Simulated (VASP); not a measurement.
# Gd2ZrN3 (P-3m1) in VASP: notebook, part 2 of 2

VASP 6.6.1. Earlier steps stand in the parts before.

### 3 Single point, PBE, collinear spin, ferromagnetic start

This run uses another cell than the first one: it holds 6 atoms, not 12.

The input, INCAR:

```
ALGO = Normal
EDIFF = 1E-6
ENCUT = 520
GGA = PE
ISIF = 2
ISMEAR = 0
ISPIN = 2
LASPH = T
LCHARG = F
LMAXMIX = 6
LORBIT = 11
LREAL = F
LWAVE = F
MAGMOM = 7.52 7.52 0 0 0 0
NBANDS = 44
NELM = 150
PREC = Accurate
SIGMA = 0.1
```

The input, KPOINTS:

```
k-points
0
Gamma
  12 12 4
```

The input, POSCAR:

```
Gd2ZrN3
1.0
    3.4021022488      0.0000000000      0.0000000000
   -1.7010511244      2.9463069737      0.0000000000
    0.0000000000      0.0000000000      8.4548700681
Gd Zr N
2 1 3
Direct
    0.6666666667      0.3333333333      0.6706652212
    0.3333333333      0.6666666667      0.3293347788
    0.0000000000      0.0000000000      0.0000000000
    0.3333333333      0.6666666667      0.8531223863
    0.6666666667      0.3333333333      0.1468776137
    0.0000000000      0.0000000000      0.5000000000
```

Potentials or basis: VASP PAW PBE potentials, release 64 (Gd, Zr_sv, N).

Started as:

```
cat potpaw_PBE.64/Gd/POTCAR potpaw_PBE.64/Zr_sv/POTCAR potpaw_PBE.64/N/POTCAR > POTCAR
mpirun -np 1 vasp_std > vasp.out
```

OUTCAR:

```text
EDIFF = 1E-6
   ENCUT = 520
   GGA = PE
   ISIF = 2
   ISMEAR = 0
   ISPIN = 2
   LASPH = T
   LORBIT = 11
   LREAL = F
   NELM = 150
   PREC = Accurate

 ion  position               nearest neighbor table
   1  0.667  0.333  0.671-   6 2.44   6 2.44   6 2.44   4 2.50   4 2.50   4 2.50   3 3.41   3 3.41
                             3 3.41   2 3.49   2 3.49   2 3.49
   2  0.333  0.667  0.329-   6 2.44   6 2.44   6 2.44   5 2.50   5 2.50   5 2.50   3 3.41   3 3.41
                             3 3.41   1 3.49   1 3.49   1 3.49
   3  0.000  0.000  0.000-   4 2.32   5 2.32   4 2.32   5 2.32   5 2.32   4 2.32   1 3.41   2 3.41
                             2 3.41   1 3.41   2 3.41   1 3.41
   4  0.333  0.667  0.853-   3 2.32   3 2.32   3 2.32   1 2.50   1 2.50   1 2.50
   5  0.667  0.333  0.147-   3 2.32   3 2.32   3 2.32   2 2.50   2 2.50   2 2.50
   6  0.000  0.000  0.500-   1 2.44   2 2.44   2 2.44   1 2.44   1 2.44   2 2.44

  LATTYP: Found a hexagonal cell.
 ALAT       =     3.4021022488
 C/A-ratio  =     2.4851898767

  Lattice vectors:

 A1 = (   3.4021022488,   0.0000000000,   0.0000000000)
 A2 = (  -1.7010511244,   2.9463069737,   0.0000000000)
 A3 = (   0.0000000000,   0.0000000000,   8.4548700681)

Analysis of symmetry for initial positions (statically):
=====================================================================
 Subroutine PRICEL returns:
 Original cell was already a primitive cell.

 Routine SETGRP: Setting up the symmetry group for a
 hexagonal supercell.

 Subroutine GETGRP returns: Found 12 space group operations
 (whereof 12 operations were pure point group operations)
 out of a pool of 24 trial point group operations.

The static configuration has the point symmetry D_3d.

Analysis of symmetry for dynamics (positions and initial velocities):
=====================================================================
 Subroutine PRICEL returns:
 Original cell was already a primitive cell.

 Routine SETGRP: Setting up the symmetry group for a
 hexagonal supercell.

 Subroutine GETGRP returns: Found 12 space group operations
 (whereof 12 operations were pure point group operations)
 out of a pool of 24 trial point group operations.

The dynamic configuration has the point symmetry D_3d.

Analysis of structural, dynamic, and magnetic symmetry:
=====================================================================
 Subroutine PRICEL returns:
 Original cell was already a primitive cell.

 Routine SETGRP: Setting up the symmetry group for a
 hexagonal supercell.

 Subroutine GETGRP returns: Found 12 space group operations
 (whereof 12 operations were pure point group operations)
 out of a pool of 24 trial point group operations.

The overall configuration has the point symmetry D_3d.

 Subroutine INISYM returns: Found 12 space group operations
 (whereof 12 operations are pure point group operations),
 and found     1 'primitive' translations

----------------------------------------------------------------------------------------

                                     Primitive cell

  volume of cell :      84.7486

  direct lattice vectors                    reciprocal lattice vectors
     3.402102249  0.000000000  0.000000000     0.293935904  0.169703973  0.000000000
    -1.701051124  2.946306974  0.000000000     0.000000000  0.339407947  0.000000000
[... 105 lines left out ...]
   NUPDOWN=      -1.0000    fix difference up-down
   EMIN   =  10.00;   EMAX   =-10.00  energy-range for DOS
   EFERMI =   0.00;   METHOD = LEGACY
   ISMEAR =     0;   SIGMA  =   0.10  broadening in eV -4-tet -1-fermi 0-gaus
   EFERMI_NEDOS =   21; number of points for ismear=-14 and -15
   IALGO  =     38    algorithm
   IMIX   =      4    mixing-type and parameters
     AMIX     =   0.40;   BMIX     =  1.00
     AMIX_MAG =   1.60;   BMIX_MAG =  1.00
  volume/ion in A,a.u.               =      14.12        95.32
  Fermi-wavevector in a.u.,A,eV,Ry     =   1.483011  2.802484 29.923570  2.199320
  Thomas-Fermi vector in A             =   2.596725
   LORBIT       =     11    0 simple, 1 ext, 2 COOP (PROOUT), +10 PAW based schemes
   GGA     = PE    functional components
   LHFCALC =     F    Hartree Fock is set to
   AEXX    =    0.0000 exact exchange contribution
   IVDW    =     0    specifies the selected vdW correction
   LEPSILON=     F    determine dielectric tensor
   LRPA    =     F    only Hartree local field effects (RPA)
 spin polarized calculation
 Gauss-broadening in eV      SIGMA  =   0.10
  energy-cutoff  :      520.00
  volume of cell :       84.75
 maximum number of plane-waves:      2312
 NGX is ok and might be reduce to    28

 number of electron      63.0000002 magnetization      13.8852359

 Free energy of the ion-electron system (eV)
  ---------------------------------------------------
  ext. energy  EPLUGINS =         0.00000000
  ---------------------------------------------------
  free energy    TOTEN  =       -66.92616375 eV

  energy without entropy =      -66.91772984  energy(sigma->0) =      -66.92194680

 E-fermi :   6.8357     XC(G=0): -11.9528

 val. band max:        6.8201561745   @ k =   0.4167   0.1667   0.2500
 cond. band min:       6.8390232681   @ k =   0.2500  -0.0000   0.0000
 fundamental gap:      0.0188670936
 Fermi energy:         6.8357025673

 spin component 1

 k-point     1 :       0.0000    0.0000    0.0000
  band No.  band energies     occupation
      1     -42.6164      1.00000
      2     -37.6292      1.00000
      3     -37.5762      1.00000
      4     -20.7807      1.00000
      5     -20.4264      1.00000
      6     -20.4264      1.00000
[... 1093 lines left out ...]
     42       8.8185      0.00000
     43       9.7136      0.00000

 [... further k-points ...]

 spin component 2

 k-point     1 :       0.0000    0.0000    0.0000
  band No.  band energies     occupation
      1     -42.6479      1.00000
      2     -34.5506      1.00000
      3     -34.4818      1.00000
      4     -20.8266      1.00000
      5     -20.4573      1.00000
      6     -20.4573      1.00000
[... 1093 lines left out ...]
     42       9.5250      0.00000
     43      10.3003      0.00000

 [... further k-points ...]

 [bands above 43 left out]

------------------------ aborting loop because EDIFF is reached ----------------------------------------

  FORCE on cell =-STRESS in cart. coord.  units (eV):
  Direction    XX          YY          ZZ          XY          YZ          ZX
  --------------------------------------------------------------------------------------
  -------------------------------------------------------------------------------------
  Total        0.0496625      0.0496625      0.0385102      0.0000000      0.0000000      0.0000000
  in kB        0.9388726      0.9388726      0.7280381      0.0000000      0.0000000      0.0000000
  external PRESSURE =       0.8685944 kB  Pullay stress =       0.0000000 kB

 VOLUME and BASIS-vectors are now :
 -----------------------------------------------------------------------------
  energy-cutoff  :      520.00
  volume of cell :       84.75
      direct lattice vectors                 reciprocal lattice vectors
     3.402102249  0.000000000  0.000000000     0.293935904  0.169703973  0.000000000
    -1.701051124  2.946306974  0.000000000     0.000000000  0.339407947  0.000000000
     0.000000000  0.000000000  8.454870068     0.000000000  0.000000000  0.118275029

 POSITION                                       TOTAL-FORCE (eV/Angst)
 -----------------------------------------------------------------------------------
      1.70105      0.98210      5.67039        -0.000000      0.000000      0.003956
     -0.00000      1.96420      2.78448         0.000000     -0.000000     -0.003956
      0.00000      0.00000      0.00000         0.000000      0.000000      0.000000
     -0.00000      1.96420      7.21304        -0.000000      0.000000     -0.008907
      1.70105      0.98210      1.24183        -0.000000     -0.000000      0.008907
      0.00000      0.00000      4.22744         0.000000      0.000000      0.000000
 -----------------------------------------------------------------------------------
    total drift:                                0.000000     -0.000000     -0.000000

  FREE ENERGIE OF THE ION-ELECTRON SYSTEM (eV)
  ---------------------------------------------------
  free  energy   TOTEN  =       -66.9261637545 eV

  energy  without entropy=      -66.9177298391  energy(sigma->0) =      -66.92194680

 total charge

# of ion       s       p       d       f       tot
--------------------------------------------------
    1        2.034   5.661   0.586   7.012  15.292
    2        2.034   5.661   0.586   7.012  15.292
    3        2.163   6.028   1.503   0.000   9.694
    4        1.247   2.414   0.000   0.000   3.661
    5        1.247   2.414   0.000   0.000   3.661
    6        1.251   2.414   0.000   0.000   3.666
--------------------------------------------------
tot          9.976  24.592   2.675  14.023  51.266

 magnetization (x)

# of ion       s       p       d       f       tot
--------------------------------------------------
    1       -0.005  -0.078   0.074   6.784   6.774
    2       -0.005  -0.078   0.074   6.784   6.774
    3       -0.003  -0.001  -0.045   0.000  -0.049
    4       -0.003  -0.018   0.000   0.000  -0.020
    5       -0.003  -0.018   0.000   0.000  -0.020
    6       -0.007  -0.067   0.000   0.000  -0.074
--------------------------------------------------
tot         -0.027  -0.260   0.102  13.569  13.384
```

It took 1.6 h on 1 thread of Oxide Virtual Turin-like, shared host; peak memory 0.53 GiB.

What came out:

- Free energy: -66.9262 eV
- Pressure: 0.1 GPa
- Largest force: 0.009 eV/Å
- Net moment: 13.89 μB per cell
- Site moments: Gd +6.77; Zr -0.05; N -0.02, -0.07 (equal values listed once) μB
- Valence electrons inside the program's atomic spheres: Gd 15.29; Zr 9.69; N 3.66, 3.67 (equal values listed once)

Forces in eV/Å, atoms in the order of the input:
```
Gd   0.000  0.000  0.004
Gd   0.000  0.000 -0.004
Zr   0.000  0.000  0.000
N    0.000  0.000 -0.009
N    0.000  0.000  0.009
N    0.000  0.000  0.000
```

Levels at points of the mesh, in eV from the Fermi level:
Spin up:
| k point | band 36 | band 37 | band 38 | band 39 | band 40 | band 41 |
| --- | --- | --- | --- | --- | --- | --- |
| (0.00, 0.00, 0.00) | -1.16 | -1.08 | -1.08 | 0.86 | 0.86 | 0.93 |
| (0.50, 0.00, 0.00) | -2.73 | -1.85 | -1.55 | -1.51 | 1.96 | 2.12 |
| (0.00, 0.00, 0.50) | -2.16 | -1.94 | -1.94 | 1.11 | 1.11 | 1.38 |
| (0.50, 0.00, 0.50) | -2.69 | -2.56 | -1.95 | -0.34 | -0.14 | 3.19 |
Spin down:
| k point | band 23 | band 24 | band 25 | band 26 | band 27 | band 28 |
| --- | --- | --- | --- | --- | --- | --- |
| (0.00, 0.00, 0.00) | -1.88 | -1.88 | 0.70 | 0.83 | 0.83 | 0.95 |
| (0.50, 0.00, 0.00) | -2.00 | -1.98 | -1.49 | 0.86 | 1.23 | 1.23 |
| (0.00, 0.00, 0.50) | -2.36 | -2.36 | 0.52 | 0.83 | 0.83 | 0.96 |
| (0.50, 0.00, 0.50) | -2.49 | -2.36 | -0.68 | 0.08 | 1.21 | 1.23 |

Caveat: spin-orbit coupling is left out, which moves the levels of the heavy elements; semilocal functionals describe open f shells poorly, which spoils levels, moments and volumes.
